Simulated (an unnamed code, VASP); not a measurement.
# IrPd (Ir-Pd stack, (111) layers): VASP beside the unnamed code

Aim: how closely do two programs agree when they are given the same cell, functional and k mesh? The cell is taken from a series of runs on this material, whose earlier steps may have relaxed, scaled, displaced or heated it; both programs get it as it stands.

Main program and level: unnamed code; plane waves, with VASP 6.6.1 beside it; PBEsol.

## 1. Set-up

The cell holds 2 atoms: 1 Ir and 1 Pd. Its edges and angles: a = 2.629 Å, b = 2.629 Å, c = 28.292 Å, α = 90.0°, β = 90.0°, γ = 120.0°. It derives from IrPd. Vacuum lies along c.

Coordinates:

```xyz
2
Lattice="2.6288 0.0000 0.0000 -1.3144 2.2766 0.0000 0.0000 0.0000 28.2918" Properties=species:S:1:pos:R:3
Ir    0.0000    0.0000    5.4913
Pd    0.0000    1.5177    7.7546
```

## 2. VASP: zone-centre phonons, PBEsol

Second derivatives magnify differences that forces hide, and they need a tight electronic threshold.

Lines of VASP's logs that name or quote its potential files are left out.

The input, INCAR:

```
SYSTEM = IrPd
PREC = Accurate
ENCUT = 500
EDIFF = 1E-08
NELM = 120
ISMEAR = -1
SIGMA = 0.1
LREAL = .FALSE.
ALGO = Normal
GGA = PS
NBANDS = 15
LASPH = .TRUE.
LORBIT = 11
LWAVE = .FALSE.
LCHARG = .FALSE.
ISIF = 2
LDIPOL = .TRUE.
IDIPOL = 3
DIPOL = 0.5 0.5 0.234
LVHAR = .TRUE.
IBRION = 8
GGA_COMPAT = .FALSE.
NELMDL = -8
KPAR = 2
```

The input, POSCAR:

```
IrPd
1.0
    2.6288116270     -0.0000027589      0.0000000000
   -1.3144034243      2.2766190302      0.0000000000
    0.0000000000      0.0000000000     28.2917840871
Ir Pd
1 1
Direct
    0.0000000000      0.0000000000      0.1940958864
    0.3333333333      0.6666666667      0.2740926859
```

The input, KPOINTS:

```
Automatic mesh
0
Gamma
24 24 1
0 0 0
```

Potentials, in the order of the species: Ir and Pd (PBE family, release 64).

The run is started by

```sh
$ mpirun -np 2 vasp_std
```

Numbers of over 12 decimals in the logs are rounded to 6 here.

The log of the run:

```text
[banner, memory and clock lines left out]
running    2 mpi-ranks, on    1 nodes
 distrk:  each k-point on    1 cores,    2 groups
 distr:  one band on    1 cores,    1 groups

 POSCAR found type information on POSCAR IrPd
 POSCAR found :  2 types and       2 ions
|                                                                             |
|               ----> ADVICE to this user running VASP <----                  |
|                                                                             |
|     You enforced a specific xc type in the INCAR file but a different       |
|     [... a line on the potential file left out ...]
|     I HOPE YOU KNOW WHAT YOU ARE DOING!                                     |
|                                                                             |

 LDA part: xc-table for (Slater+PW92), standard interpolation
 POSCAR, INCAR and KPOINTS ok, starting setup
 FFT: planning ... GRIDC
 FFT: planning ... GRID_SOFT
 FFT: planning ... GRID
 WAVECAR not read
 entering main loop
       N       E                     dE             d eps       ncg     rms          rms(c)
DAV:   1     0.136700325243E+03    0.13670E+03   -0.65147E+03  1830   0.902E+02
DAV:   2    -0.744288685445E+01   -0.14414E+03   -0.13214E+03  2382   0.232E+02
DAV:   3    -0.148910978728E+02   -0.74482E+01   -0.69958E+01  2365   0.559E+01
DAV:   4    -0.150167059405E+02   -0.12561E+00   -0.12430E+00  2222   0.830E+00
DAV:   5    -0.150195004531E+02   -0.27945E-02   -0.27943E-02  2578   0.112E+00
DAV:   6    -0.150195795856E+02   -0.79133E-04   -0.79132E-04  2655   0.176E-01
DAV:   7    -0.150195809645E+02   -0.13789E-05   -0.13790E-05  2576   0.168E-02
DAV:   8    -0.150195810157E+02   -0.51251E-07   -0.50804E-07  2419   0.223E-03    0.161E+01
DAV:   9    -0.159620297042E+02   -0.94245E+00   -0.13331E+01  2698   0.392E+01    0.147E+01
DAV:  10    -0.170999320589E+02   -0.11379E+01   -0.31417E+01  2668   0.642E+01    0.132E+01
DAV:  11    -0.150966505342E+02    0.20033E+01   -0.29794E+00  2071   0.174E+01    0.765E+00
DAV:  12    -0.140198953077E+02    0.10768E+01   -0.17133E+00  2404   0.200E+01    0.123E+00
DAV:  13    -0.140237580024E+02   -0.38627E-02   -0.15337E-01  2447   0.340E+00    0.651E-01
DAV:  14    -0.140196737211E+02    0.40843E-02   -0.59985E-03  2482   0.690E-01    0.308E-01
[...]
DAV:  27    -0.140174571777E+02   -0.38985E-05   -0.18943E-07  1869   0.163E-03    0.432E-04
DAV:  28    -0.140174576418E+02   -0.46417E-06   -0.11124E-08  1885   0.785E-04    0.231E-04
DAV:  29    -0.140174583850E+02   -0.74322E-06   -0.22026E-08  1615   0.610E-04    0.390E-04
DAV:  30    -0.140174585198E+02   -0.13478E-06   -0.70743E-09  1834   0.944E-04    0.854E-05
DAV:  31    -0.140174586068E+02   -0.86994E-07   -0.91447E-10  1804   0.219E-04    0.745E-05
DAV:  32    -0.140174586416E+02   -0.34762E-07   -0.83585E-10  1524   0.235E-04    0.477E-05
DAV:  33    -0.140174586562E+02   -0.14642E-07   -0.19420E-10  1797   0.161E-04    0.784E-06
DAV:  34    -0.140174586648E+02   -0.86120E-08   -0.85394E-11  1531   0.497E-05
   1 F= -.14017459E+02 E0= -.13952226E+02  d E =-.130465E+00
 Linear response reoptimize wavefunctions to high precision
DAV:   1    -0.140174586675E+02   -0.26607E-08   -0.36130E-12  1783   0.329E-05
DAV:   2    -0.140174586675E+02    0.16371E-10    0.76295E-12  1524   0.907E-06
 Linear response DOF=           4
 Linear response progress:
  Degree of freedom:   1/  4
       N       E                     dE             d eps       ncg     rms          rms(c)
RMM:   1    -0.167058693161E+00   -0.16706E+00   -0.14308E-01 14939   0.283E+00
RMM:   2    -0.166211360755E+00    0.84733E-03   -0.54821E-03 13006   0.585E-01    0.130E-01
RMM:   3    -0.165315203951E+00    0.89616E-03   -0.39568E-04 13160   0.147E-01    0.717E-02
RMM:   4    -0.164660724025E+00    0.65448E-03   -0.75182E-04 13633   0.170E-01    0.136E-02
RMM:   5    -0.164656732821E+00    0.39912E-05   -0.24094E-05 13807   0.422E-02    0.107E-02
RMM:   6    -0.164625460844E+00    0.31272E-04   -0.20056E-06 14496   0.104E-02    0.176E-02
RMM:   7    -0.164549066453E+00    0.76394E-04   -0.19391E-06 14265   0.109E-02    0.260E-03
RMM:   8    -0.164534322596E+00    0.14744E-04   -0.54719E-07 14626   0.496E-03    0.104E-03
RMM:   9    -0.164538507384E+00   -0.41848E-05   -0.18992E-08 14915   0.117E-03    0.571E-04
RMM:  10    -0.164542906507E+00   -0.43991E-05   -0.52792E-09 14814   0.549E-04    0.169E-04
RMM:  11    -0.164543140901E+00   -0.23439E-06   -0.25020E-09 14729   0.158E-04    0.910E-05
RMM:  12    -0.164542490087E+00    0.65081E-06   -0.29071E-09 14887   0.112E-04    0.219E-05
RMM:  13    -0.164542325193E+00    0.16489E-06   -0.50058E-09 15484   0.343E-05    0.483E-06
RMM:  14    -0.164542294505E+00    0.30688E-07   -0.31517E-09 15058   0.160E-05    0.356E-06
RMM:  15    -0.164542306937E+00   -0.12432E-07   -0.12060E-09 14400   0.117E-05    0.129E-06
RMM:  16    -0.164542310902E+00   -0.39654E-08   -0.51457E-10 13248   0.105E-05    0.784E-07
 first order change of Fermi-energy   0.88549E-05
 force on displaced ion       1 direction 1 :  -1.288  -0.000  -0.000
 Linear response progress:
  Degree of freedom:   2/  4
       N       E                     dE             d eps       ncg     rms          rms(c)
RMM:   1    -0.331985786895E+00   -0.33199E+00    0.22955E-02  5197   0.488E+00
RMM:   2    -0.304327396657E+00    0.27658E-01    0.15575E-03  2537   0.201E+00    0.188E+00
RMM:   3    -0.128660482451E+01   -0.98228E+00   -0.83435E-01  3708   0.567E+00    0.105E+01
RMM:   4    -0.261959656905E+00    0.10246E+01   -0.44755E-01  3222   0.458E+00    0.931E-01
RMM:   5    -0.246077956877E+00    0.15882E-01   -0.14443E-02  2878   0.960E-01    0.154E-01
RMM:   6    -0.246538109702E+00   -0.46015E-03   -0.17269E-03  3043   0.217E-01    0.660E-02
RMM:   7    -0.246983612270E+00   -0.44550E-03   -0.86794E-05  2967   0.686E-02    0.199E-02
RMM:   8    -0.247166340006E+00   -0.18273E-03   -0.10784E-05  3121   0.238E-02    0.105E-02
RMM:   9    -0.247260856230E+00   -0.94516E-04   -0.44119E-06  2995   0.123E-02    0.606E-03
RMM:  10    -0.247343467862E+00   -0.82612E-04   -0.36471E-06  3185   0.740E-03    0.234E-03
RMM:  11    -0.247403924506E+00   -0.60457E-04   -0.31225E-06  3088   0.611E-03    0.112E-03
RMM:  12    -0.247424590683E+00   -0.20666E-04   -0.23212E-06  3293   0.399E-03    0.577E-04
RMM:  13    -0.247421189560E+00    0.34011E-05   -0.13863E-06  3333   0.251E-03    0.442E-04
RMM:  14    -0.247415821431E+00    0.53681E-05   -0.44127E-07  3328   0.135E-03    0.363E-04
[...]
RMM:  19    -0.247402719391E+00    0.32543E-06    0.63707E-09  3286   0.746E-05    0.240E-05
RMM:  20    -0.247402867911E+00   -0.14852E-06    0.71360E-09  3221   0.282E-05    0.158E-05
RMM:  21    -0.247403157529E+00   -0.28962E-06    0.30126E-09  3273   0.284E-05    0.119E-05
RMM:  22    -0.247403377854E+00   -0.22033E-06    0.40826E-09  3127   0.163E-05    0.103E-05
RMM:  23    -0.247403860090E+00   -0.48224E-06    0.10727E-09  3180   0.195E-05    0.281E-06
RMM:  24    -0.247403896415E+00   -0.36325E-07    0.12881E-09  2994   0.139E-05    0.157E-06
RMM:  25    -0.247403933651E+00   -0.37237E-07   -0.91461E-10  3066   0.143E-05    0.494E-07
RMM:  26    -0.247403939221E+00   -0.55695E-08    0.49151E-10  2585   0.132E-05    0.224E-07
 first order change of Fermi-energy   0.80102E+00
 force on displaced ion       1 direction 3 :   0.000   0.000 -10.439
 Linear response progress:
  Degree of freedom:   3/  4
       N       E                     dE             d eps       ncg     rms          rms(c)
RMM:   1    -0.236768983646E+00   -0.23677E+00   -0.23599E-01 14719   0.361E+00
RMM:   2    -0.235598784199E+00    0.11702E-02   -0.45388E-03 13117   0.616E-01    0.103E-01
RMM:   3    -0.235172349504E+00    0.42643E-03   -0.20452E-04 13198   0.127E-01    0.576E-02
RMM:   4    -0.234784570208E+00    0.38778E-03   -0.46020E-04 13656   0.131E-01    0.151E-02
RMM:   5    -0.234755322234E+00    0.29248E-04   -0.58359E-06 13765   0.265E-02    0.110E-02
RMM:   6    -0.234715892285E+00    0.39430E-04   -0.30132E-06 14149   0.128E-02    0.218E-02
RMM:   7    -0.234618813874E+00    0.97078E-04   -0.36852E-06 14278   0.141E-02    0.143E-03
RMM:   8    -0.234624005473E+00   -0.51916E-05   -0.14287E-07 14461   0.318E-03    0.406E-04
RMM:   9    -0.234624477551E+00   -0.47208E-06   -0.55713E-09 14818   0.588E-04    0.289E-04
RMM:  10    -0.234624646884E+00   -0.16933E-06   -0.34926E-09 14900   0.368E-04    0.119E-04
RMM:  11    -0.234624317291E+00    0.32959E-06   -0.96150E-09 14923   0.115E-04    0.262E-05
RMM:  12    -0.234624144945E+00    0.17235E-06   -0.68238E-09 15084   0.332E-05    0.138E-05
RMM:  13    -0.234624021396E+00    0.12355E-06   -0.76317E-09 15137   0.238E-05    0.251E-06
RMM:  14    -0.234624021565E+00   -0.16811E-09    0.18283E-09 15124   0.119E-05    0.881E-07
 first order change of Fermi-energy   0.26815E-03
 force on displaced ion       2 direction 1 :  -1.303   0.000  -0.000
 Linear response progress:
  Degree of freedom:   4/  4
       N       E                     dE             d eps       ncg     rms          rms(c)
RMM:   1    -0.400720356751E+00   -0.40072E+00   -0.51679E-02  5102   0.587E+00
RMM:   2    -0.363079068246E+00    0.37641E-01   -0.57524E-03  2569   0.230E+00    0.204E+00
RMM:   3    -0.150286755049E+01   -0.11398E+01   -0.93635E-01  3649   0.601E+00    0.113E+01
RMM:   4    -0.311111294566E+00    0.11918E+01   -0.51052E-01  3158   0.493E+00    0.900E-01
RMM:   5    -0.295158775448E+00    0.15953E-01   -0.17580E-02  2925   0.970E-01    0.158E-01
RMM:   6    -0.295788795131E+00   -0.63002E-03   -0.10202E-03  3043   0.212E-01    0.804E-02
RMM:   7    -0.296446248004E+00   -0.65745E-03   -0.75835E-05  3023   0.649E-02    0.208E-02
RMM:   8    -0.296769464802E+00   -0.32322E-03   -0.14119E-05  3112   0.248E-02    0.997E-03
RMM:   9    -0.296854744094E+00   -0.85279E-04   -0.87153E-06  3074   0.172E-02    0.486E-03
RMM:  10    -0.296961058306E+00   -0.10631E-03   -0.42316E-06  3162   0.848E-03    0.375E-03
RMM:  11    -0.297041486397E+00   -0.80428E-04   -0.50029E-06  3251   0.768E-03    0.146E-03
RMM:  12    -0.297054163835E+00   -0.12677E-04   -0.31894E-06  3244   0.429E-03    0.964E-04
RMM:  13    -0.297050499462E+00    0.36644E-05   -0.12218E-06  3263   0.268E-03    0.551E-04
RMM:  14    -0.297045440348E+00    0.50591E-05   -0.10687E-06  3368   0.198E-03    0.425E-04
[...]
RMM:  19    -0.297035526092E+00    0.29648E-06   -0.33812E-09  3289   0.817E-05    0.113E-05
RMM:  20    -0.297035737446E+00   -0.21135E-06   -0.17009E-09  3263   0.379E-05    0.278E-05
RMM:  21    -0.297036374346E+00   -0.63690E-06   -0.66347E-10  3290   0.323E-05    0.160E-05
RMM:  22    -0.297036640978E+00   -0.26663E-06   -0.29298E-09  3230   0.170E-05    0.724E-06
RMM:  23    -0.297036932459E+00   -0.29148E-06    0.32306E-10  3297   0.175E-05    0.229E-06
RMM:  24    -0.297036965256E+00   -0.32796E-07   -0.56683E-10  3019   0.108E-05    0.102E-06
RMM:  25    -0.297036976517E+00   -0.11261E-07    0.65877E-12  2934   0.103E-05    0.437E-07
RMM:  26    -0.297036985740E+00   -0.92234E-08    0.96702E-10  2443   0.947E-06    0.117E-07
 first order change of Fermi-energy   0.42378E+00
 force on displaced ion       2 direction 3 :  -0.000  -0.000  -3.529
 Linear response finished
```

Parts of OUTCAR (step 2):

```text
ion  position               nearest neighbor table
   1  0.000  0.000  0.194-   2 2.73   2 2.73   2 2.73
   2  0.333  0.667  0.274-   1 2.73   1 2.73   1 2.73

  LATTYP: Found a hexagonal cell.
 ALAT       =     2.6288116270
 C/A-ratio  =    10.7621952811

 Subroutine GETGRP returns: Found  6 space group operations
 (whereof  6 operations were pure point group operations)

The static configuration has the point symmetry C_3v.

 Found     61 irreducible k-points:

   k-points           NKPTS =     61   k-points in BZ     NKDIM =     61   number of bands    NBANDS=     15

   dimension x,y,z NGX =    20 NGY =   20 NGZ =  210
   dimension x,y,z NGXF=    40 NGYF=   40 NGZF=  420

   ENCUT  =  500.0 eV  36.75 Ry    6.06 a.u.   4.79  4.79 51.58*2*pi/ulx,y,z

   NELECT =      19.0000    total number of electrons

 k-points in reciprocal lattice and weights: Automatic mesh
   0.00000000  0.00000000  0.00000000       0.002
   0.04166667 -0.00000000  0.00000000       0.010
   0.08333333 -0.00000000  0.00000000       0.010
   0.12500000 -0.00000000  0.00000000       0.010
   0.16666667 -0.00000000  0.00000000       0.010
   0.20833333 -0.00000000  0.00000000       0.010
   0.25000000 -0.00000000  0.00000000       0.010
   0.29166667  0.00000000  0.00000000       0.010
   0.33333333  0.00000000  0.00000000       0.010
[...]
0.33333333  0.29166667  0.00000000       0.021
   0.33333333  0.33333333  0.00000000       0.003

 dipolmoment           0.000000      0.000000     -0.016489 electrons x Angstroem

 average (electrostatic) potential at core
       1 -60.9914       2 -83.1971

  Total        0.1788339      0.1788339     -0.0454239     -0.0000000      0.0000000      0.0000000
  in kB        1.6921958      1.6921958     -0.4298187     -0.0000000      0.0000000      0.0000000
  external PRESSURE =       0.9848577 kB  Pullay stress =       0.0000000 kB

  energy-cutoff  :      500.00
  volume of cell :      169.32
      direct lattice vectors                 reciprocal lattice vectors
     2.628811627 -0.000002759  0.000000000     0.380400252  0.219623656  0.000000000
    -1.314403424  2.276619030  0.000000000     0.000000461  0.439248110  0.000000000
     0.000000000  0.000000000 28.291784087     0.000000000  0.000000000  0.035345951

 POSITION                                       TOTAL-FORCE (eV/Angst)
 -----------------------------------------------------------------------------------
      0.00000      0.00000      5.49132        -0.000000     -0.000000      0.013606
      0.00000      1.51775      7.75457         0.000000      0.000000     -0.013606
 -----------------------------------------------------------------------------------
    total drift:                               -0.000000      0.000000     -0.000030

 Eigenvectors and eigenvalues of the dynamical matrix
 ----------------------------------------------------

   1 f  =    4.785263 THz    30.066696 2PiTHz  159.619203 cm-1    19.790250 meV
             X         Y         Z           dx          dy          dz
      0.000000  0.000000  5.491319     0.000000    0.000000    0.778336
      0.000002  1.517745  7.754571    -0.000000   -0.000000   -0.627848

   2 f  =    2.151878 THz    13.520646 2PiTHz   71.778914 cm-1     8.899447 meV
             X         Y         Z           dx          dy          dz
      0.000000  0.000000  5.491319     0.409186   -0.431396   -0.000000
      0.000002  1.517745  7.754571    -0.553320    0.583354   -0.000000

   3 f  =    2.151878 THz    13.520646 2PiTHz   71.778914 cm-1     8.899447 meV
             X         Y         Z           dx          dy          dz
      0.000000  0.000000  5.491319     0.431396    0.409186    0.000000
      0.000002  1.517745  7.754571    -0.583354   -0.553320    0.000000

   4 f/i=    0.006325 THz     0.039740 2PiTHz    0.210974 cm-1     0.026157 meV
             X         Y         Z           dx          dy          dz
      0.000000  0.000000  5.491319     0.418041    0.686808   -0.000000
      0.000002  1.517745  7.754571     0.309146    0.507902   -0.000000

   5 f/i=    0.006325 THz     0.039740 2PiTHz    0.210974 cm-1     0.026157 meV
             X         Y         Z           dx          dy          dz
      0.000000  0.000000  5.491319     0.686808   -0.418041    0.000000
      0.000002  1.517745  7.754571     0.507902   -0.309146    0.000000

   6 f/i=    1.233702 THz     7.751576 2PiTHz   41.151855 cm-1     5.102177 meV
             X         Y         Z           dx          dy          dz
      0.000000  0.000000  5.491319    -0.000000    0.000000    0.627848
      0.000002  1.517745  7.754571    -0.000000    0.000000    0.778336

 ELASTIC MODULI CONTR FROM IONIC RELAXATION (kBar)
 Direction    XX          YY          ZZ          XY          YZ          ZX
 --------------------------------------------------------------------------------
 XX         -52.4183    -35.0598   -106.9992      0.0000     23.4462      0.0000
 YY         -35.0598    -52.4183   -106.9992      0.0000    -23.4462     -0.0000
 ZZ        -106.9992   -106.9992   -261.7528      0.0000     -0.0000     -0.0000
 XY           0.0000      0.0000      0.0000     -8.6793     -0.0001      4.0575
 YZ          23.4462    -23.4462     -0.0000     -0.0001    -63.3376      0.0000
 ZX           0.0000     -0.0000     -0.0000      4.0575      0.0000     -1.8968
 --------------------------------------------------------------------------------

 vacuum level on the upper side and lower side of the slab         2.379         2.878
```

This run has no spin polarisation. Its electron count is odd, so without a moment it is a metal by construction. Energies printed during the response cycles are not total energies of the cell. The PAW data sets were made with PBE, which is usual practice but a small mismatch for other functionals.

## Rerun: the dipole correction in a response run

The input of VASP's phonon run in step 2 combines linear response (IBRION = 8) with the dipole correction (LDIPOL). VASP doesn't warn of that, but in this version the combination can spoil the modes that move atoms along the normal. The modes show it: a free slab can be moved in any direction at no cost, so three of them must be zero, yet only two lie within 10 cm⁻¹ of zero.

The rerun leaves the dipole correction out. Changes to INCAR:

```diff
-LDIPOL = .TRUE.
-IDIPOL = 3
-DIPOL = 0.5 0.5 0.234
-LVHAR = .TRUE.
-KPAR = 2
+KPAR = 4
```

KPAR shares the k points among the ranks. The runs side by side:

| run | LDIPOL |
| --- | --- |
| first run | on |
| rerun | off |
| finite displacements | on |

The modes in cm⁻¹, with imaginary ones negative and each column sorted, so that a row need not be the same vibration throughout:

| no. | first run | rerun | finite displacements |
| --- | --- | --- | --- |
| 1 | -41.2 | -0.2 | -0.1 |
| 2 | -0.2 | -0.2 | -0.1 |
| 3 | -0.2 | 0.0 | 0.0 |
| 4 | 71.8 | 71.8 | 71.7 |
| 5 | 71.8 | 71.8 | 71.7 |
| 6 | 159.6 | 168.7 | 168.7 |

Finite displacements (IBRION = 6) are an independent check, and do work with the dipole correction. Row by row, the rerun and that check differ by at most 0.1 cm⁻¹. The first run was on 2 MPI ranks of Intel Xeon Platinum 8488C (Sapphire Rapids), shared host. The new runs used another build of VASP 6.6.1, on 4 MPI ranks of AMD EPYC (Zen 3) in a virtual machine, shared host.

Row by row, the first run and the rerun differ most at no. 1 (-41.2 against -0.2 cm⁻¹) and no. 6 (159.6 against 168.7 cm⁻¹). These values supersede the first ones. Other numbers and conclusions above still rest on the first settings, and may be off too.

(Continued in part 2 of 2.)

[Lines on the potential files, build, host, timing and source positions are cut from VASP's logs without a mark.]

[Logs are printed without paths, hosts, clocks, repeated set-up lines and the standing remarks that a program may print on its own settings, such as how far it seeks lower states.]

[Hosts, paths, dates, database ids (printed as entryN), source tags and the programs' standing remarks are cut or masked in the printed files.]

[VASP runs that did not converge can be left out without a line of their own.]
